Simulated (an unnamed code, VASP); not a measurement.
# Cross-check of PbF2 between VASP and the unnamed code, part 2 of 2

Wanted: the spread between two codes on one cell, functional and k mesh. The cell is taken from a series of runs on this material, whose earlier steps may have relaxed, scaled, displaced or heated it; both programs get it as it stands.

VASP 6.6.1 and the unnamed code.

So far: Set-up; the unnamed code: zone-centre phonons, PBEsol.

## Step 3: VASP: zone-centre phonons, PBEsol

Level of this step: PBEsol; plane waves and PAW (Pb_d, F) (VASP).

The same cell, functional and mesh now go to VASP, with its own data sets.

Lines of VASP's logs that name or quote its potential files are left out.

Contents of INCAR:

```
SYSTEM = PbF2
PREC = Accurate
ENCUT = 600
EDIFF = 1E-08
NELM = 120
ISMEAR = 0
SIGMA = 0.01
LREAL = .FALSE.
ALGO = Normal
GGA = PS
NBANDS = 20
LORBIT = 11
LWAVE = .FALSE.
LCHARG = .FALSE.
ISIF = 2
LDIPOL = .TRUE.
IDIPOL = 3
DIPOL = 0.5 0.5 0.362
LVHAR = .TRUE.
IBRION = 8
LASPH = .TRUE.
GGA_COMPAT = .FALSE.
EFERMI = MIDGAP
NELMDL = -8
KPAR = 2
```

Contents of POSCAR:

```
PbF2
1.0
    3.9217949026      0.0000000000      0.0000000000
   -1.9608974513      3.3963740141      0.0000000000
    0.0000000000      0.0000000000     27.6000000000
Pb F
1 2
Direct
    0.0000000000      0.0000000000      0.3623188406
    0.3333333333      0.6666666667      0.3980907034
    0.6666666667      0.3333333333      0.3265469778
```

Contents of KPOINTS:

```
Automatic mesh
0
Gamma
9 9 1
0 0 0
```

PAW data sets: Pb_d and F (PBE family, release 64).

On the command line:

```sh
$ mpirun -np 2 vasp_std
```

Numbers of over 12 decimals in the logs are rounded to 6 here.

Log:

```text
[banner, memory and clock lines left out]
running    2 mpi-ranks, on    1 nodes
 distrk:  each k-point on    1 cores,    2 groups
 distr:  one band on    1 cores,    1 groups

 POSCAR found type information on POSCAR PbF
 POSCAR found :  2 types and       3 ions
|                                                                             |
|               ----> ADVICE to this user running VASP <----                  |
|                                                                             |
|     You enforced a specific xc type in the INCAR file but a different       |
|     [... a line on the potential file left out ...]
|     I HOPE YOU KNOW WHAT YOU ARE DOING!                                     |
|                                                                             |

 LDA part: xc-table for (Slater+PW92), standard interpolation
 POSCAR, INCAR and KPOINTS ok, starting setup
 FFT: planning ... GRIDC
 FFT: planning ... GRID_SOFT
 FFT: planning ... GRID
 WAVECAR not read
 entering main loop
       N       E                     dE             d eps       ncg     rms          rms(c)
DAV:   1     0.333700057993E+03    0.33370E+03   -0.11236E+04   496   0.115E+03
DAV:   2     0.365721999292E+02   -0.29713E+03   -0.28710E+03   696   0.299E+02
DAV:   3    -0.144394522181E+02   -0.51012E+02   -0.50080E+02   568   0.150E+02
DAV:   4    -0.163292725508E+02   -0.18898E+01   -0.18868E+01   676   0.441E+01
DAV:   5    -0.163657071361E+02   -0.36435E-01   -0.36426E-01   516   0.454E+00
DAV:   6    -0.163675823726E+02   -0.18752E-02   -0.18752E-02   708   0.120E+00
DAV:   7    -0.163675940582E+02   -0.11686E-04   -0.11686E-04   544   0.659E-02
DAV:   8    -0.163675946498E+02   -0.59156E-06   -0.59155E-06   728   0.148E-02    0.754E+00
DAV:   9    -0.145096396024E+02    0.18580E+01   -0.96812E+00   708   0.243E+01    0.290E+00
DAV:  10    -0.144789684618E+02    0.30671E-01   -0.42260E-01   496   0.398E+00    0.179E+00
DAV:  11    -0.144498842506E+02    0.29084E-01   -0.15223E-01   540   0.425E+00    0.489E-01
DAV:  12    -0.144471931084E+02    0.26911E-02   -0.24007E-02   624   0.120E+00    0.124E-01
DAV:  13    -0.144485701624E+02   -0.13771E-02   -0.21613E-03   524   0.303E-01    0.434E-02
DAV:  14    -0.144485512569E+02    0.18906E-04   -0.18774E-04   600   0.103E-01    0.202E-02
[...]
DAV:  21    -0.144490018267E+02   -0.70024E-05   -0.13041E-07   612   0.235E-03    0.507E-04
DAV:  22    -0.144490092123E+02   -0.73856E-05   -0.18139E-07   492   0.171E-03    0.199E-04
DAV:  23    -0.144490127366E+02   -0.35243E-05   -0.57996E-08   504   0.116E-03    0.359E-04
DAV:  24    -0.144490132034E+02   -0.46679E-06   -0.13608E-08   528   0.865E-04    0.808E-05
DAV:  25    -0.144490135918E+02   -0.38839E-06   -0.26580E-09   480   0.336E-04    0.375E-05
DAV:  26    -0.144490136252E+02   -0.33422E-07    0.16735E-10   456   0.147E-04    0.267E-05
DAV:  27    -0.144490136622E+02   -0.36934E-07    0.15864E-10   400   0.109E-04    0.108E-05
DAV:  28    -0.144490136650E+02   -0.28613E-08    0.39072E-10   412   0.348E-05
   1 F= -.14449014E+02 E0= -.14449014E+02  d E =0.000000E+00
 Linear response reoptimize wavefunctions to high precision
DAV:   1    -0.144490136693E+02   -0.42319E-08    0.39338E-10   416   0.324E-05
DAV:   2    -0.144490136692E+02    0.78217E-10    0.41430E-10   424   0.786E-06
 Linear response DOF=           4
 Linear response progress:
  Degree of freedom:   1/  4
       N       E                     dE             d eps       ncg     rms          rms(c)
RMM:   1    -0.327690089588E+00   -0.32769E+00   -0.22309E-01  1403   0.495E+00
RMM:   2    -0.329041459992E+00   -0.13514E-02   -0.12358E-02  1582   0.957E-01    0.586E-02
RMM:   3    -0.328663302767E+00    0.37816E-03   -0.12260E-03  1613   0.258E-01    0.335E-02
RMM:   4    -0.328011014579E+00    0.65229E-03   -0.17364E-04  1691   0.102E-01    0.790E-03
RMM:   5    -0.328014889447E+00   -0.38749E-05   -0.23993E-05  1689   0.410E-02    0.384E-03
RMM:   6    -0.328010460395E+00    0.44291E-05   -0.84682E-06  1708   0.215E-02    0.141E-03
RMM:   7    -0.328020168389E+00   -0.97080E-05   -0.28409E-06  1772   0.106E-02    0.619E-04
RMM:   8    -0.328015568787E+00    0.45996E-05   -0.16687E-06  1737   0.668E-03    0.145E-04
RMM:   9    -0.328015202704E+00    0.36608E-06   -0.36384E-07  1732   0.331E-03    0.706E-05
RMM:  10    -0.328015523100E+00   -0.32040E-06   -0.29224E-07  1789   0.191E-03    0.142E-05
RMM:  11    -0.328015560160E+00   -0.37060E-07    0.70240E-08  1814   0.102E-03    0.111E-05
RMM:  12    -0.328015645814E+00   -0.85654E-07    0.39523E-08  1785   0.560E-04    0.473E-06
RMM:  13    -0.328015608015E+00    0.37798E-07    0.60023E-09  1876   0.297E-04    0.446E-06
RMM:  14    -0.328015642250E+00   -0.34234E-07   -0.17562E-10  1801   0.139E-04    0.344E-06
RMM:  15    -0.328015702149E+00   -0.59900E-07    0.82235E-10  1784   0.751E-05    0.139E-06
RMM:  16    -0.328015682998E+00    0.19152E-07    0.18614E-09  1724   0.395E-05    0.725E-07
RMM:  17    -0.328015683500E+00   -0.50202E-09    0.18175E-09  1637   0.230E-05    0.696E-07
 first order change of Fermi-energy  -0.15469E-04
 force on displaced ion       1 direction 1 :  -1.251   0.000   0.000
 Linear response progress:
  Degree of freedom:   2/  4
       N       E                     dE             d eps       ncg     rms          rms(c)
RMM:   1    -0.361756187458E+00   -0.36176E+00   -0.89162E-02   883   0.500E+00
RMM:   2    -0.361753386390E+00    0.28011E-05   -0.17023E-02   857   0.964E-01    0.226E-01
RMM:   3    -0.355949543415E+00    0.58038E-02   -0.74504E-03   828   0.609E-01    0.140E-01
[... 12 lines left out ...]
RMM:  16    -0.356545230452E+00    0.54670E-05    0.14876E-08   900   0.156E-03    0.593E-05
RMM:  17    -0.356542036499E+00    0.31940E-05   -0.88010E-09   913   0.871E-04    0.732E-05
RMM:  18    -0.356541601187E+00    0.43531E-06   -0.58606E-08   881   0.536E-04    0.137E-05
RMM:  19    -0.356541223372E+00    0.37782E-06   -0.17929E-08   903   0.314E-04    0.142E-05
RMM:  20    -0.356541159553E+00    0.63819E-07   -0.41792E-09   881   0.200E-04    0.602E-06
RMM:  21    -0.356541165909E+00   -0.63560E-08    0.53502E-09   903   0.130E-04    0.384E-06
 first order change of Fermi-energy   0.11693E+00
 force on displaced ion       1 direction 3 :  -0.000  -0.000 -10.869
 Linear response progress:
  Degree of freedom:   3/  4
       N       E                     dE             d eps       ncg     rms          rms(c)
RMM:   1    -0.540842657923E+00   -0.54084E+00    0.60242E-01  3696   0.431E+00
RMM:   2    -0.528271554860E+00    0.12571E-01   -0.25681E-02  2454   0.157E+00    0.756E-02
RMM:   3    -0.529320131529E+00   -0.10486E-02   -0.74370E-03  2559   0.796E-01    0.451E-02
RMM:   4    -0.530400779532E+00   -0.10806E-02   -0.17987E-03  2562   0.352E-01    0.151E-02
RMM:   5    -0.530579805671E+00   -0.17903E-03   -0.42399E-04  2754   0.153E-01    0.746E-03
RMM:   6    -0.530607252775E+00   -0.27447E-04   -0.10182E-04  2628   0.638E-02    0.176E-03
RMM:   7    -0.530625740882E+00   -0.18488E-04   -0.19827E-05  2756   0.272E-02    0.734E-04
RMM:   8    -0.530631805410E+00   -0.60645E-05   -0.31946E-06  2923   0.100E-02    0.281E-04
RMM:   9    -0.530631189816E+00    0.61559E-06   -0.74848E-07  2968   0.447E-03    0.107E-04
RMM:  10    -0.530630329932E+00    0.85988E-06   -0.31610E-07  3087   0.219E-03    0.488E-05
RMM:  11    -0.530630537062E+00   -0.20713E-06   -0.37763E-08  3067   0.910E-04    0.307E-05
RMM:  12    -0.530631026339E+00   -0.48928E-06   -0.12567E-08  2898   0.473E-04    0.925E-06
RMM:  13    -0.530630962302E+00    0.64037E-07   -0.39821E-09  3005   0.232E-04    0.584E-06
RMM:  14    -0.530631002098E+00   -0.39797E-07    0.87678E-10  3059   0.106E-04    0.222E-06
RMM:  15    -0.530631003400E+00   -0.13021E-08   -0.21399E-09  2918   0.550E-05    0.153E-06
 first order change of Fermi-energy  -0.45123E-04
 force on displaced ion       2 direction 1 :  -2.434   0.000   0.001
 Linear response progress:
  Degree of freedom:   4/  4
       N       E                     dE             d eps       ncg     rms          rms(c)
RMM:   1    -0.564017028731E+00   -0.56402E+00    0.44933E-01   986   0.418E+00
RMM:   2    -0.543754701199E+00    0.20262E-01   -0.24956E-02   839   0.131E+00    0.106E-01
RMM:   3    -0.544148226784E+00   -0.39353E-03   -0.58757E-03   820   0.752E-01    0.450E-02
RMM:   4    -0.544672493251E+00   -0.52427E-03   -0.13192E-03   847   0.316E-01    0.243E-02
RMM:   5    -0.545010610560E+00   -0.33812E-03   -0.38104E-04   844   0.156E-01    0.125E-02
RMM:   6    -0.545252733922E+00   -0.24212E-03   -0.17087E-04   824   0.925E-02    0.428E-03
RMM:   7    -0.545246740851E+00    0.59931E-05   -0.49621E-05   856   0.467E-02    0.219E-03
RMM:   8    -0.545245108761E+00    0.16321E-05   -0.17909E-05   786   0.263E-02    0.112E-03
RMM:   9    -0.545244012209E+00    0.10966E-05   -0.49775E-06   849   0.119E-02    0.697E-04
RMM:  10    -0.545250264385E+00   -0.62522E-05   -0.23400E-06   861   0.698E-03    0.437E-04
RMM:  11    -0.545249172779E+00    0.10916E-05   -0.10223E-06   886   0.436E-03    0.255E-04
RMM:  12    -0.545242965490E+00    0.62073E-05   -0.55515E-07   855   0.315E-03    0.159E-04
RMM:  13    -0.545239438553E+00    0.35269E-05   -0.23311E-07   938   0.214E-03    0.941E-05
RMM:  14    -0.545237944796E+00    0.14938E-05   -0.69243E-08   852   0.114E-03    0.623E-05
[...]
RMM:  18    -0.545233361834E+00    0.26467E-06   -0.63054E-09   881   0.166E-04    0.795E-06
RMM:  19    -0.545233252973E+00    0.10886E-06   -0.46254E-10   922   0.123E-04    0.378E-06
RMM:  20    -0.545233322421E+00   -0.69448E-07   -0.30921E-09   913   0.883E-05    0.195E-06
RMM:  21    -0.545233373615E+00   -0.51194E-07   -0.16589E-09   910   0.587E-05    0.105E-06
RMM:  22    -0.545233410794E+00   -0.37179E-07   -0.12426E-09   834   0.370E-05    0.695E-07
RMM:  23    -0.545233450685E+00   -0.39891E-07   -0.29839E-09   827   0.239E-05    0.309E-07
RMM:  24    -0.545233461066E+00   -0.10380E-07   -0.18516E-09   714   0.151E-05    0.196E-07
RMM:  25    -0.545233468187E+00   -0.71218E-08   -0.28825E-09   782   0.118E-05    0.125E-07
 first order change of Fermi-energy  -0.16688E+01
 force on displaced ion       2 direction 3 :   0.000  -0.000  -2.376
 Linear response finished
```

Hardware: 2 MPI ranks of AMD EPYC 7B13 (Zen 3), shared host.

Parts of OUTCAR (step 3):

```text
ion  position               nearest neighbor table
   1  0.000  0.000  0.362-   3 2.47   2 2.47   3 2.47   2 2.47   3 2.47   2 2.47
   2  0.333  0.667  0.398-   1 2.47   1 2.47   1 2.47
   3  0.667  0.333  0.327-   1 2.47   1 2.47   1 2.47

  LATTYP: Found a hexagonal cell.
 ALAT       =     3.9217949026
 C/A-ratio  =     7.0375939297

 Subroutine GETGRP returns: Found 12 space group operations
 (whereof  6 operations were pure point group operations)

The static configuration has the point symmetry C_3v.
 The point group associated with its full space group is D_3d.

 Found     12 irreducible k-points:

   k-points           NKPTS =     12   k-points in BZ     NKDIM =     12   number of bands    NBANDS=     20

   dimension x,y,z NGX =    32 NGY =   32 NGZ =  224
   dimension x,y,z NGXF=    64 NGYF=   64 NGZF=  448

   ENCUT  =  600.0 eV  44.10 Ry    6.64 a.u.   7.83  7.83 55.12*2*pi/ulx,y,z

   NELECT =      28.0000    total number of electrons

 k-points in reciprocal lattice and weights: Automatic mesh
   0.00000000  0.00000000  0.00000000       0.012
   0.11111111 -0.00000000  0.00000000       0.074
   0.22222222 -0.00000000  0.00000000       0.074
   0.33333333  0.00000000  0.00000000       0.074
   0.44444444 -0.00000000  0.00000000       0.074
   0.11111111  0.11111111  0.00000000       0.074
   0.22222222  0.11111111  0.00000000       0.148
   0.33333333  0.11111111  0.00000000       0.148
   0.44444444  0.11111111  0.00000000       0.074
   0.22222222  0.22222222  0.00000000       0.074
   0.33333333  0.22222222  0.00000000       0.148
   0.33333333  0.33333333  0.00000000       0.025

 dipolmoment           0.000000      0.000000     -0.000000 electrons x Angstroem

 average (electrostatic) potential at core
       1-100.6684       2 -82.7799       3 -82.7799

  Total       -0.0572513     -0.0572513     -0.0922691      0.0000000     -0.0000000      0.0000000
  in kB       -0.2495090     -0.2495090     -0.4021218      0.0000000     -0.0000000      0.0000000
  external PRESSURE =      -0.3003799 kB  Pullay stress =       0.0000000 kB

  energy-cutoff  :      600.00
  volume of cell :      367.63
      direct lattice vectors                 reciprocal lattice vectors
     3.921794903  0.000000000  0.000000000     0.254985287  0.147215824  0.000000000
    -1.960897451  3.396374014  0.000000000     0.000000000  0.294431649  0.000000000
     0.000000000  0.000000000 27.600000000     0.000000000  0.000000000  0.036231884

 POSITION                                       TOTAL-FORCE (eV/Angst)
 -----------------------------------------------------------------------------------
      0.00000      0.00000     10.00000         0.000000     -0.000000     -0.000000
     -0.00000      2.26425     10.98730        -0.000000      0.000000      0.004840
      1.96090      1.13212      9.01270         0.000000      0.000000     -0.004840
 -----------------------------------------------------------------------------------
    total drift:                                0.000000      0.000000     -0.000212

 Eigenvectors and eigenvalues of the dynamical matrix
 ----------------------------------------------------

   1 f  =    7.380576 THz    46.373527 2PiTHz  246.189518 cm-1    30.523596 meV
             X         Y         Z           dx          dy          dz
      0.000000  0.000000 10.000000    -0.000000   -0.000000    0.000000
     -0.000000  2.264249 10.987303     0.000010    0.707107    0.000000
      1.960897  1.132125  9.012697    -0.000010   -0.707107   -0.000000

   2 f  =    7.380576 THz    46.373527 2PiTHz  246.189518 cm-1    30.523596 meV
             X         Y         Z           dx          dy          dz
      0.000000  0.000000 10.000000     0.000000    0.000000    0.000000
     -0.000000  2.264249 10.987303     0.707107   -0.000010   -0.000000
      1.960897  1.132125  9.012697    -0.707107    0.000010    0.000000

   3 f  =    6.982800 THz    43.874226 2PiTHz  232.921135 cm-1    28.878527 meV
             X         Y         Z           dx          dy          dz
      0.000000  0.000000 10.000000     0.000000    0.000000    0.000000
     -0.000000  2.264249 10.987303    -0.000000    0.000000   -0.707107
      1.960897  1.132125  9.012697     0.000000   -0.000000    0.707107

   4 f  =    5.496995 THz    34.538640 2PiTHz  183.360027 cm-1    22.733736 meV
             X         Y         Z           dx          dy          dz
      0.000000  0.000000 10.000000     0.000000    0.000000    0.711579
     -0.000000  2.264249 10.987303    -0.000000   -0.000000   -0.496818
      1.960897  1.132125  9.012697    -0.000000   -0.000000   -0.496818

   5 f  =    3.104128 THz    19.503813 2PiTHz  103.542575 cm-1    12.837637 meV
             X         Y         Z           dx          dy          dz
      0.000000  0.000000 10.000000     0.000008   -0.391348   -0.000000
     -0.000000  2.264249 10.987303    -0.000014    0.650710   -0.000000
      1.960897  1.132125  9.012697    -0.000014    0.650710   -0.000000

   6 f  =    3.104128 THz    19.503813 2PiTHz  103.542575 cm-1    12.837637 meV
             X         Y         Z           dx          dy          dz
      0.000000  0.000000 10.000000    -0.391348   -0.000008   -0.000000
     -0.000000  2.264249 10.987303     0.650710    0.000014   -0.000000
      1.960897  1.132125  9.012697     0.650710    0.000014   -0.000000

   7 f/i=    0.007777 THz     0.048864 2PiTHz    0.259412 cm-1     0.032163 meV
             X         Y         Z           dx          dy          dz
      0.000000  0.000000 10.000000    -0.897136    0.204927    0.000000
     -0.000000  2.264249 10.987303    -0.269776    0.061623    0.000000
      1.960897  1.132125  9.012697    -0.269776    0.061623    0.000000

   8 f/i=    0.007777 THz     0.048864 2PiTHz    0.259412 cm-1     0.032163 meV
             X         Y         Z           dx          dy          dz
      0.000000  0.000000 10.000000    -0.204927   -0.897136    0.000000
     -0.000000  2.264249 10.987303    -0.061623   -0.269776    0.000000
      1.960897  1.132125  9.012697    -0.061623   -0.269776    0.000000

   9 f/i=    2.241224 THz    14.082023 2PiTHz   74.759169 cm-1     9.268952 meV
             X         Y         Z           dx          dy          dz
      0.000000  0.000000 10.000000    -0.000000   -0.000000   -0.702606
     -0.000000  2.264249 10.987303    -0.000000   -0.000000   -0.503162
      1.960897  1.132125  9.012697    -0.000000   -0.000000   -0.503162

 ELASTIC MODULI CONTR FROM IONIC RELAXATION (kBar)
 Direction    XX          YY          ZZ          XY          YZ          ZX
 --------------------------------------------------------------------------------
 XX        -135.6650   -107.1317    -86.5181      0.0000     20.7235     -0.0000
 YY        -107.1317   -135.6650    -86.5181     -0.0000    -20.7235      0.0000
 ZZ         -86.5181    -86.5181    -61.6597      0.0000      0.0000     -0.0000
 XY           0.0000     -0.0000      0.0000    -14.2666     -0.0000     24.6381
 YZ          20.7235    -20.7235      0.0000     -0.0000    -30.1026      0.0000
 ZX          -0.0000      0.0000     -0.0000     24.6381      0.0000    -42.5493
 --------------------------------------------------------------------------------

 vacuum level on the upper side and lower side of the slab         1.274         1.274
```

The gap is read on the k-mesh alone, so it is an upper bound where the band edges lie off the mesh. Energies printed during the response cycles are not total energies of the cell. The PAW data sets were made with PBE, which is usual practice but a small mismatch for other functionals.

## Step 4: Comparison

Known differences besides the potentials themselves: fixed occupations in the unnamed code, narrow Gaussian smearing in VASP; the unnamed code cuts the interaction across the vacuum, VASP repeats the sheet with a dipole correction (LDIPOL); VASP's run holds the zone centre alone; the cutoff is 420 eV in the unnamed code and 600 eV in VASP; the unnamed code makes its cores anew for this functional, VASP keeps those of its PBE data sets. Total energies have different zeros and are not compared.

Compared:

```csv
quantity,unnamed code,VASP,difference
frequency 1 of the sorted lists (cm⁻¹),0.0,-74.8,+74.8
```

That frequency is where the two lists differ most. Here are all the zone-centre modes by rising frequency (cm⁻¹; imaginary ones negative). Three are rigid translations and should lie at zero:

```csv
program,modes
unnamed code,"0.0, 0.0, 0.0, 98.8, 98.8, 231.5, 231.8, 244.8, 244.8"
VASP,"-74.8, -0.3, -0.3, 103.5, 103.5, 183.4, 232.9, 246.2, 246.2"
```

Not compared: the zone-centre modes one by one (VASP has an acoustic mode far from zero). Where the cell holds vacuum, a pressure given here is an average over it and none of the material.

## Step 5: Summary of results

| Quantity | Value |
| --- | --- |
| difference in frequency 1 of the sorted lists (zone-centre phonons, PBEsol) | 75 cm⁻¹ |

**Reading.** The difference in frequency 1 of the sorted lists is 75 cm⁻¹ (zone-centre phonons, PBEsol). What causes the difference of the zone-centre phonons, PBEsol pair stays open here. Such differences can come from data sets, numerical settings and the points named under the comparisons, not from the functional's error against experiment.

## Going back: the dipole correction in a response run

The input of VASP's phonon run in step 3 combines linear response (IBRION = 8) with the dipole correction (LDIPOL). VASP doesn't warn of that, but in this version the combination can spoil the modes that move atoms along the normal. The modes show it: a free slab can be moved in any direction at no cost, so three of them must be zero, yet only two lie within 10 cm⁻¹ of zero.

The rerun leaves the dipole correction out. Changes to INCAR:

```diff
-LDIPOL = .TRUE.
-IDIPOL = 3
-DIPOL = 0.5 0.5 0.362
-LVHAR = .TRUE.
-KPAR = 2
+KPAR = 4
```

KPAR shares the k points among the ranks. Before and after:

| run | LDIPOL |
| --- | --- |
| first run | on |
| rerun | off |
| finite displacements | on |

The modes in cm⁻¹, with imaginary ones negative and each column sorted, so that a row need not be the same vibration throughout:

| no. | first run | rerun | finite displacements | unnamed code, unchanged |
| --- | --- | --- | --- | --- |
| 1 | -74.8 | -0.3 | 0.0 | 0.0 |
| 2 | -0.3 | -0.3 | 0.0 | 0.0 |
| 3 | -0.3 | -0.1 | 0.0 | 0.0 |
| 4 | 103.5 | 103.5 | 103.6 | 98.8 |
| 5 | 103.5 | 103.5 | 103.6 | 98.8 |
| 6 | 183.4 | 227.9 | 231.9 | 231.5 |
| 7 | 232.9 | 232.3 | 232.7 | 231.8 |
| 8 | 246.2 | 246.2 | 246.3 | 244.8 |
| 9 | 246.2 | 246.2 | 246.3 | 244.8 |

Finite displacements (IBRION = 6) are an independent check, and do work with the dipole correction. Row by row, the rerun and that check differ by at most 4.0 cm⁻¹. The first run was on 2 MPI ranks of AMD EPYC 7B13 (Zen 3), shared host. The new runs used another build of VASP 6.6.1, on 4 MPI ranks of AMD EPYC (Zen 3) in a virtual machine, shared host.

Row by row, the first run and the rerun differ most at no. 1 (-74.8 against -0.3 cm⁻¹) and no. 6 (183.4 against 227.9 cm⁻¹). Row by row, the rerun and the unnamed code differ by at most 4.8 cm⁻¹. These values supersede the first ones. Other numbers and conclusions above still rest on the first settings, and may be off too.

[Lines on the potential files, build, host, timing and source positions are cut from VASP's logs without a mark.]

[Logs are printed without paths, hosts, clocks, repeated set-up lines and the standing remarks that a program may print on its own settings, such as how far it seeks lower states.]

[Hosts, paths, dates, database ids (printed as entryN), source tags and the programs' standing remarks are cut or masked in the printed files.]

[VASP runs that did not converge can be left out without a line of their own.]
